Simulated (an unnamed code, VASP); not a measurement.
**K2PdC2: VASP beside the unnamed code**

Aim: how closely do two programs agree when they are given the same cell, functional and k mesh? The cell is taken from a series of runs on this material, whose earlier steps may have relaxed, scaled, displaced or heated it; both programs get it as it stands.

Method: plane waves, with VASP 6.6.1 beside it; PBEsol, in the unnamed code.

### Step 1. The starting structure

It takes space group P-3m1 (No. 164, trigonal). The conventional cell has a = 5.118 Å, b = 5.118 Å, c = 5.258 Å, α = 90.00°, β = 90.00°, γ = 120.00°. Nearest to K lie 6 C at 3.00 to 3.45 Å and 3 Pd at 3.30 Å. Pd has 4 C at 2.00 to 3.26 Å and 6 K at 3.30 Å nearest. C has 1 C at 1.26 Å and 2 Pd at 2.00 to 3.26 Å and 6 K at 3.00 to 3.45 Å nearest. Farther neighbours are not listed.

As a file:

```xyz
5
Lattice="5.1182 0.0000 0.0000 -2.5591 4.4325 0.0000 0.0000 0.0000 5.2581" Properties=species:S:1:pos:R:3 pbc="T T T"
K     2.5591    1.4775    3.7869
K     0.0000    2.9550    1.4712
Pd    0.0000    0.0000    0.0000
C     0.0000    0.0000    3.2611
C     0.0000    0.0000    1.9971
```

### Step 2. VASP: G0W0 gap, PBEsol

Quasiparticle shifts depend on high empty states and on the cores, so they are the hardest test of two PAW sets.

Lines of VASP's logs that name or quote its potential files are left out.

The run reads the wave functions of an earlier VASP run, which isn't shown here.

Contents of INCAR:

```
SYSTEM = K2PdC2
PREC = Accurate
ENCUT = 440
ISMEAR = 0
SIGMA = 0.01
LREAL = .FALSE.
GGA = PS
NBANDS = 101
LASPH = .TRUE.
ALGO = EVGW0
NELMGW = 1
ENCUTGW = 114.29
NOMEGA = 64
PRECFOCK = Fast
NBANDSGW = 30
LWAVE = .FALSE.
LCHARG = .FALSE.
```

Contents of POSCAR:

```
K2PdC2
1.0
    5.1181840614      0.0000000000      0.0000000000
   -2.5590920307      4.4324774185      0.0000000000
    0.0000000000      0.0000000000      5.2581371800
K Pd C
2 1 2
Direct
    0.6666666667      0.3333333333      0.7201982100
    0.3333333333      0.6666666667      0.2798017900
    0.0000000000      0.0000000000      0.0000000000
    0.0000000000      0.0000000000      0.6201967800
    0.0000000000      0.0000000000      0.3798032200
```

Contents of KPOINTS:

```
Automatic mesh
0
Gamma
3 3 2
0 0 0
```

PAW data sets: K_sv_GW, Pd_sv_GW and C_GW (PBE family, release 64).

On the command line:

```
> export OMP_NUM_THREADS=3
> mpirun -np 1 vasp_std
```

Numbers of over 12 decimals in the logs are rounded to 6 here.

Output:

```text
[banner, memory and clock lines left out]
running    1 mpi-ranks, on    1 nodes
 distrk:  each k-point on    1 cores,    1 groups
 distr:  one band on    1 cores,    1 groups
 Offloading initialized ...    1 GPUs detected
 POSCAR found type information on POSCAR K PdC
 POSCAR found :  3 types and       5 ions
|                                                                             |
|               ----> ADVICE to this user running VASP <----                  |
|                                                                             |
|     You enforced a specific xc type in the INCAR file but a different       |
|     [... a line on the potential file left out ...]
|     I HOPE YOU KNOW WHAT YOU ARE DOING!                                     |
|                                                                             |

|                                                                             |
|           W    W    AA    RRRRR   N    N  II  N    N   GGGG   !!!           |
|           W    W   A  A   R    R  NN   N  II  NN   N  G    G  !!!           |
|           W    W  A    A  R    R  N N  N  II  N N  N  G       !!!           |
|           W WW W  AAAAAA  RRRRR   N  N N  II  N  N N  G  GGG   !            |
|           WW  WW  A    A  R   R   N   NN  II  N   NN  G    G                |
|           W    W  A    A  R    R  N    N  II  N    N   GGGG   !!!           |
|                                                                             |
|     The default for ENCUTGWSOFT is different in this version of VASP.       |
|     please manually set ENCUTGWSOFT =114.29 in the INCAR file.              |
|                                                                             |

 LDA part: xc-table for (Slater+PW92), standard interpolation
 found WAVECAR, reading the header
 POSCAR, INCAR and KPOINTS ok, starting setup
 FFT: planning ... GRIDC
 FFT: planning ... GRID_SOFT
 FFT: planning ... GRID
 reading WAVECAR
 the WAVECAR file was read successfully
 initial charge from wavefunction

 The Fermi energy was updated, please check that it is located mid-gap
 values below the HOMO (VB) or above the LUMO (CB) will cause erroneous energies
 E-fermi :   3.1352

 calculate exact exchange contribution
 the WAVEDER file was read successfully
|                                                                             |
|           W    W    AA    RRRRR   N    N  II  N    N   GGGG   !!!           |
|           W    W   A  A   R    R  NN   N  II  NN   N  G    G  !!!           |
|           W    W  A    A  R    R  N N  N  II  N N  N  G       !!!           |
|           W WW W  AAAAAA  RRRRR   N  N N  II  N  N N  G  GGG   !            |
|           WW  WW  A    A  R   R   N   NN  II  N   NN  G    G                |
|           W    W  A    A  R    R  N    N  II  N    N   GGGG   !!!           |
|                                                                             |
|     Automatic setting of frequency mesh for GW failed. Frequency mesh       |
|     properly not suitable for determining QP energies. Consider             |
|     increasing number of kpoints.                                           |
|                                                                             |

energies w=
    0.000    0.000    0.911    0.000    1.819    0.000    2.724    0.000
    3.623    0.000    4.514    0.000    5.396    0.000    6.269    0.000
    7.130    0.000    7.980    0.000    8.819    0.000    9.646    0.000
   10.462    0.000   11.267    0.000   12.062    0.000   12.847    0.000
   13.625    0.000   14.395    0.000   15.159    0.000   15.919    0.000
   16.675    0.000   17.430    0.000   18.185    0.000   18.942    0.000
   19.702    0.000   20.468    0.000   21.242    0.000   22.025    0.000
   22.819    0.000   23.629    0.000   24.455    0.000   25.302    0.000
   26.172    0.000   27.068    0.000   27.996    0.000   28.958    0.000
   29.960    0.000   31.009    0.000   32.109    0.000   33.267    0.000
   34.494    0.000   35.798    0.000   37.190    0.000   38.683    0.000
   40.294    0.000   42.041    0.000   43.945    0.000   46.035    0.000
   48.344    0.000   50.913    0.000   53.793    0.000   57.051    0.000
   60.771    0.000   65.063    0.000   70.076    0.000   76.011    0.000
   83.151    0.000   91.904    0.000  102.885    0.000  117.058    0.000
  136.032    0.000  162.707    0.000  202.891    0.000  270.176    0.000
 responsefunction array rank=     339
 LDA part: xc-table for (Slater+PW92), standard interpolation

 allocating  64 responsefunctions rank=   339
 shmem allocating  64 responsefunctions rank=   339
 response function shared by NCSHMEM nodes    1
 Doing            64  frequencies on each core in blocks of            64
NQ=   1    0.0000    0.0000    0.0000,
|.........|.........|.........|.........|.........|.........|.........|.........
 performed         98000 updates of chi_q(r,r)
 total number of BLAS operations         90.95 Gflops
NQ=   2    0.3333    0.0000    0.0000,
|.........|.........|.........|.........|.........|.........|.........|.........
 performed        269000 updates of chi_q(r,r)
 total number of BLAS operations        247.83 Gflops
NQ=   3    0.3333    0.3333    0.0000,
|.........|.........|.........|.........|.........|.........|.........|.........
 performed        392000 updates of chi_q(r,r)
 total number of BLAS operations        347.47 Gflops
NQ=   4    0.0000    0.0000    0.5000,
|.........|.........|.........|.........|.........|.........|.........|.........
 performed        490000 updates of chi_q(r,r)
 total number of BLAS operations        435.76 Gflops
NQ=   5    0.3333    0.0000    0.5000,
|.........|.........|.........|.........|.........|.........|.........|.........
 performed        661000 updates of chi_q(r,r)
 total number of BLAS operations        579.91 Gflops
NQ=   6    0.3333    0.3333    0.5000,
|.........|.........|.........|.........|.........|.........|.........|.........
 performed        784000 updates of chi_q(r,r)
 total number of BLAS operations        691.15 Gflops
 resolving degeneracies of screened two electron integrals

 calculate QP shifts <psi_nk| G(iteration)W_0 |psi_nk>: iteration 1
 entering main loop
```

From OUTCAR (step 2):

```text
ion  position               nearest neighbor table
   1  0.667  0.333  0.720-
   2  0.333  0.667  0.280-
   3  0.000  0.000  0.000-   4 2.00   5 2.00
   4  0.000  0.000  0.620-   5 1.26   3 2.00
   5  0.000  0.000  0.380-   4 1.26   3 2.00

  LATTYP: Found a hexagonal cell.
 ALAT       =     5.1181840614
 C/A-ratio  =     1.0273442918

 Subroutine GETGRP returns: Found 12 space group operations
 (whereof 12 operations were pure point group operations)

The static configuration has the point symmetry D_3d.

 Found      6 irreducible k-points:

   k-points           NKPTS =      6   k-points in BZ     NKDIM =     18   number of bands    NBANDS=    101

   dimension x,y,z NGX =    36 NGY =   36 NGZ =   36
   dimension x,y,z NGXF=    72 NGYF=   72 NGZF=   72

   ENCUT  =  440.0 eV  32.34 Ry    5.69 a.u.   8.75  8.75  8.99*2*pi/ulx,y,z

   NELECT =      44.0000    total number of electrons

  energy-cutoff  :      440.00
  volume of cell :      119.29
      direct lattice vectors                 reciprocal lattice vectors
     5.118184061  0.000000000  0.000000000     0.195381797  0.112803733 -0.000000000
    -2.559092031  4.432477419  0.000000000     0.000000000  0.225607466  0.000000000
     0.000000000  0.000000000  5.258137180     0.000000000 -0.000000000  0.190181421

 k-points in reciprocal lattice and weights: Automatic mesh
   0.00000000  0.00000000  0.00000000       0.056
   0.33333333  0.00000000  0.00000000       0.333
   0.33333333  0.33333333  0.00000000       0.111
   0.00000000  0.00000000  0.50000000       0.056
   0.33333333  0.00000000  0.50000000       0.333
   0.33333333  0.33333333  0.50000000       0.111

 E-fermi :   3.1352

 QP shifts <psi_nk| G(iteration)W_0 |psi_nk>: iteration 1
 for sc-GW calculations column KS-energies equals QP-energies in previous step
 and V_xc(KS)=  KS-energies - (<T + V_ion + V_H > + <T+V_H+V_ion>^1  + <V_x>^1)
 k-point   1 :       0.0000    0.0000    0.0000
  band No.  KS-energies  QP-energies   sigma(KS)   V_xc(KS)     V^pw_x(r,r')   Z            occupation Imag(sigma)
    ...
     19       0.4328       0.3103     -20.5596     -20.3888     -25.6042       0.7175       2.0000       0.6297
     20       0.7639       0.2351     -13.6149     -12.9230     -16.0175       0.7643       2.0000       0.4101
     21       1.1926       0.9604     -21.5914     -21.2643     -26.8559       0.7100       2.0000       0.6003
     22       1.1926       0.9604     -21.5914     -21.2643     -26.8559       0.7100       2.0000       0.6003
     23       6.3708       7.2744      -9.7483     -10.8628      -6.8848       0.8108       0.0000      -0.3125
     24       6.6805       7.6093      -6.2721      -7.4018      -2.9764       0.8222       0.0000      -0.3562
     25       7.5403       9.1906     -11.0288     -13.1140      -8.0022       0.7914       0.0000      -0.3833
     26       7.5403       9.1906     -11.0288     -13.1140      -8.0022       0.7914       0.0000      -0.3833
    ...

 k-point   2 :       0.3333    0.0000    0.0000
  band No.  KS-energies  QP-energies   sigma(KS)   V_xc(KS)     V^pw_x(r,r')   Z            occupation Imag(sigma)
    ...
     19       0.4635       0.3439     -20.7012     -20.5344     -25.7745       0.7173       2.0000       0.6284
     20       1.1213       0.8480     -20.6879     -20.3048     -25.6744       0.7134       2.0000       0.5868
     21       1.2606       1.0536     -21.8647     -21.5740     -27.1716       0.7122       2.0000       0.5948
     22       1.5421       1.2170     -15.6406     -15.2089     -18.2302       0.7530       2.0000       0.3577
     23       5.0662       5.8602      -8.1131      -9.0932      -5.2820       0.8102       0.0000      -0.2722
     24       5.9985       6.9844      -8.2915      -9.4990      -5.4384       0.8165       0.0000      -0.3160
     25       7.0537       8.3914      -7.8311      -9.4702      -4.5544       0.8161       0.0000      -0.3742
     26       7.8670       9.2371      -8.9704     -10.6628      -5.6603       0.8096       0.0000      -0.3604
    ...

 k-point   3 :       0.3333    0.3333    0.0000
  band No.  KS-energies  QP-energies   sigma(KS)   V_xc(KS)     V^pw_x(r,r')   Z            occupation Imag(sigma)
    ...
     19       0.4295       0.2947     -20.4749     -20.2870     -25.4912       0.7178       2.0000       0.6269
     20       1.2065       0.9816     -21.4493     -21.1330     -26.6532       0.7111       2.0000       0.5923
     21       1.2065       0.9816     -21.4493     -21.1330     -26.6532       0.7111       2.0000       0.5923
     22       1.8586       1.6057     -15.8532     -15.5181     -18.2547       0.7548       2.0000       0.3251
     23       5.0751       5.8328      -7.6093      -8.5402      -4.7512       0.8141       0.0000      -0.2812
     24       5.0751       5.8328      -7.6093      -8.5402      -4.7512       0.8141       0.0000      -0.2812
     25       7.4032       8.8375      -9.7783     -11.5711      -6.6705       0.8001       0.0000      -0.3803
     26       7.4032       8.8375      -9.7783     -11.5711      -6.6705       0.8001       0.0000      -0.3803
    ...

 k-point   4 :       0.0000    0.0000    0.5000
  band No.  KS-energies  QP-energies   sigma(KS)   V_xc(KS)     V^pw_x(r,r')   Z            occupation Imag(sigma)
    ...
     19       1.1840       0.9503     -21.5498     -21.2205     -26.8018       0.7098       2.0000       0.6005
     20       1.1840       0.9503     -21.5498     -21.2205     -26.8018       0.7098       2.0000       0.6005
     21       2.3327       2.2222     -20.0282     -19.8789     -23.8899       0.7405       2.0000       0.4141
     22       2.3327       2.2222     -20.0282     -19.8789     -23.8899       0.7405       2.0000       0.4141
     23       4.9054       6.2340      -9.0144     -10.6734      -6.1361       0.8009       0.0000      -0.2854
     24       4.9054       6.2340      -9.0144     -10.6734      -6.1361       0.8009       0.0000      -0.2854
     25       5.9342       6.5637      -6.9608      -7.7295      -3.7688       0.8188       0.0000      -0.2951
     26       6.8417       8.1264     -12.7896     -14.4177      -9.8346       0.7890       0.0000      -0.4106
    ...

[... 2 further parts left out ...]
```

### A fault in the set-up: too few frequencies

Before these numbers are used, one warning in the log of VASP's run of step 2 needs an answer:

```text
 -----------------------------------------------------------------------------
|                                                                             |
|           W    W    AA    RRRRR   N    N  II  N    N   GGGG   !!!           |
|           W    W   A  A   R    R  NN   N  II  NN   N  G    G  !!!           |
|           W    W  A    A  R    R  N N  N  II  N N  N  G       !!!           |
|           W WW W  AAAAAA  RRRRR   N  N N  II  N  N N  G  GGG   !            |
|           WW  WW  A    A  R   R   N   NN  II  N   NN  G    G                |
|           W    W  A    A  R    R  N    N  II  N    N   GGGG   !!!           |
|                                                                             |
|     Automatic setting of frequency mesh for GW failed. Frequency mesh       |
|     properly not suitable for determining QP energies. Consider             |
|     increasing number of kpoints.                                           |
|                                                                             |
 -----------------------------------------------------------------------------
```

NOMEGA = 64 has to cover frequencies up to 270 eV, and near 10 eV its points are 0.82 eV apart. Its first step, 0.91 eV, is too large beside a starting gap of 1.60 eV. The warning suggests more k points, but the grid itself can be refined on the same mesh. Unless CSHIFT is set, fewer frequencies also mean a wider broadening of the response, and a wide broadening shifts the quasiparticle levels.

The cure is more frequencies, with the end of the grid's dense part (OMEGAMAX) set by hand. CSHIFT is fixed as well, or the broadening would change with every grid. After a fresh ground state and empty bands, the GW step runs with these changes:

```diff
-NBANDS = 101
+NBANDS = 102
-NOMEGA = 64
+NOMEGA = 384
+MAXMEM = 1400
+OMEGAMAX = 30
+CSHIFT = 0.2
```

MAXMEM only caps each rank's memory. NBANDS is rounded up to a multiple of the ranks. Started by `mpirun -np 6 vasp_std`, it gives these band edges in OUTCAR:

```text
 k-point   4 :       0.0000    0.0000    0.5000
  band No.  KS-energies  QP-energies   sigma(KS)   V_xc(KS)     V^pw_x(r,r')   Z            occupation Imag(sigma)
    ...
     22       2.3327       2.4446     -19.7206     -19.8789     -23.8899       0.7074       2.0000       0.0646
    ...
 k-point   5 :       0.3333    0.0000    0.5000
  band No.  KS-energies  QP-energies   sigma(KS)   V_xc(KS)     V^pw_x(r,r')   Z            occupation Imag(sigma)
    ...
     23       3.9376       4.6002      -8.8666      -9.7307      -6.0506       0.7667       0.0000      -0.0385
```

The series that tests it:

| run | NOMEGA | OMEGAMAX (eV) | CSHIFT (eV) | spacing near 10 eV (eV) | grid warning | gap (eV) |
| --- | --- | --- | --- | --- | --- | --- |
| first run | 64 | default | default | 0.82 | yes | 2.627 |
| the same again | 64 | default | default | 0.82 | yes | 2.630 |
| test | 192 | 30 | 0.4 | 0.30 | no | 2.209 |
| test | 192 | 30 | 0.2 | 0.30 | no | 2.151 |
| rerun | 384 | 30 | 0.2 | 0.15 | no | 2.156 |
| test | 384 | 30 | 0.1 | 0.15 | no | 2.138 |

Doubling the grid from 192 to 384 points moves the gap by 5 meV, and the warning is gone. Halving the broadening from 0.4 to 0.2 eV moves it by 58 meV, and halving it again by 17 meV. That leaves about 0.04 eV of doubt from the frequency integration. Differences are taken before rounding. The first run was on 1 × NVIDIA H100 80GB HBM3 (shared with other runs) with 1 MPI rank × 3 threads of AMD EPYC 7R13 (Zen 3), shared host. The new runs used another build of VASP 6.6.1, on 6 MPI ranks of AMD EPYC (Zen 4) in a virtual machine, shared host.

The quasiparticle gap on this mesh is 2.16 eV, not 2.63 eV: the first grid put it 0.47 eV (22 %) too high. The smallest direct gap goes from 2.65 to 2.18 eV. Any other number that rests on VASP's first quasiparticle levels is still that of the coarse grid. Convergence in the bands, the response cutoff and the k mesh is a separate matter, which this test doesn't settle.

(Part 1 of 2 ends here.)

[Lines on the potential files, build, host, timing and source positions are cut from VASP's logs without a mark.]

[Logs are printed without paths, hosts, clocks, repeated set-up lines and the standing remarks that a program may print on its own settings, such as how far it seeks lower states.]

[Hosts, paths, dates, database ids (printed as entryN), source tags and the programs' standing remarks are cut or masked in the printed files.]

[VASP runs that did not converge can be left out without a line of their own.]
